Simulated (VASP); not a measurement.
Here is a VASP 6.6.1 calculation.

File INCAR:

```
SYSTEM = Be3CdTe4
ALGO = Fast
EDIFF = 1E-5
ENCUT = 520
GGA = PE
ISIF = 2
ISMEAR = 0
LASPH = .True.
LCHARG = .False.
LREAL = Auto
LWAVE = .False.
NELM = 80
PREC = Normal
SIGMA = 0.05
```

KPOINTS

```
k-points
0
Gamma
  4 4 4
  0 0 0
```

File POSCAR:

```
Be3CdTe4
1.0
   -2.9609200000      2.9609200000      5.8611800000
    2.9609200000     -2.9609200000      5.8611800000
    2.9609200000      2.9609200000     -5.8611800000
Be Cd Te
3 1 4
Direct
    0.2500000000      0.7500000000      0.5000000000
    0.7500000000      0.2500000000      0.5000000000
    0.0000000000      0.0000000000      0.0000000000
    0.5000000000      0.5000000000      0.0000000000
    0.6400290000      0.6400290000      0.5502010000
    0.0898290000      0.0898290000      0.4497990000
    0.3599710000      0.9101710000      0.0000000000
    0.9101710000      0.3599710000      0.0000000000
```

Potentials or basis: VASP PAW PBE potentials, release 64 (Be, Cd, Te).

Command:

```console
$ cat potpaw_PBE.64/Be/POTCAR potpaw_PBE.64/Cd/POTCAR potpaw_PBE.64/Te/POTCAR > POTCAR
$ mpirun -np 1 vasp_std > vasp.out
```

(1) What does it give for the largest force?

(2) Predict the pressure.

(3) Predict the band gap on the k mesh.

Answers

(1) 0.017 eV/Å.

(2) 0.0 GPa.

(3) 2.04 eV, indirect (least direct gap 2.13 eV).

Caveat: spin-orbit coupling is left out, which moves the levels of the heavy elements.

The PBE single point behind this (8 atoms in its input) took 44 s on one MPI rank of AMD EPYC 7R43 (Zen 3). The host was shared, so the time is rough.

Checking the settings:

The output of the VASP run above holds a warning:

```
You have a (more or less) 'small supercell' and for smaller cells
it is recommended to use the reciprocal-space projection scheme!
The real-space optimization is not efficient for small cells and it
is also less accurate ...
Therefore, set LREAL=.FALSE. in the INCAR file.
```

LREAL = Auto evaluates the projectors on a real-space grid. That approximation is meant to save time in large cells, and LREAL = .FALSE. avoids its error.

So the calculation was run again with this line in the INCAR, all else as before:

```
LREAL = .FALSE.
```

The warning no longer appears.

|  | first run | second run |
| --- | --- | --- |
| gap on the k mesh (eV) | 2.04 | 2.04 |
| largest force on an atom (eV/Å) | 0.017 | 0.003 |

Here the changes are small in absolute terms, which could only be known by checking.

Both runs used VASP 6.6.1, the later one in a build with local bug fixes. The second took 23 s on one core of an Intel Xeon 6975P-C, on a shared host.
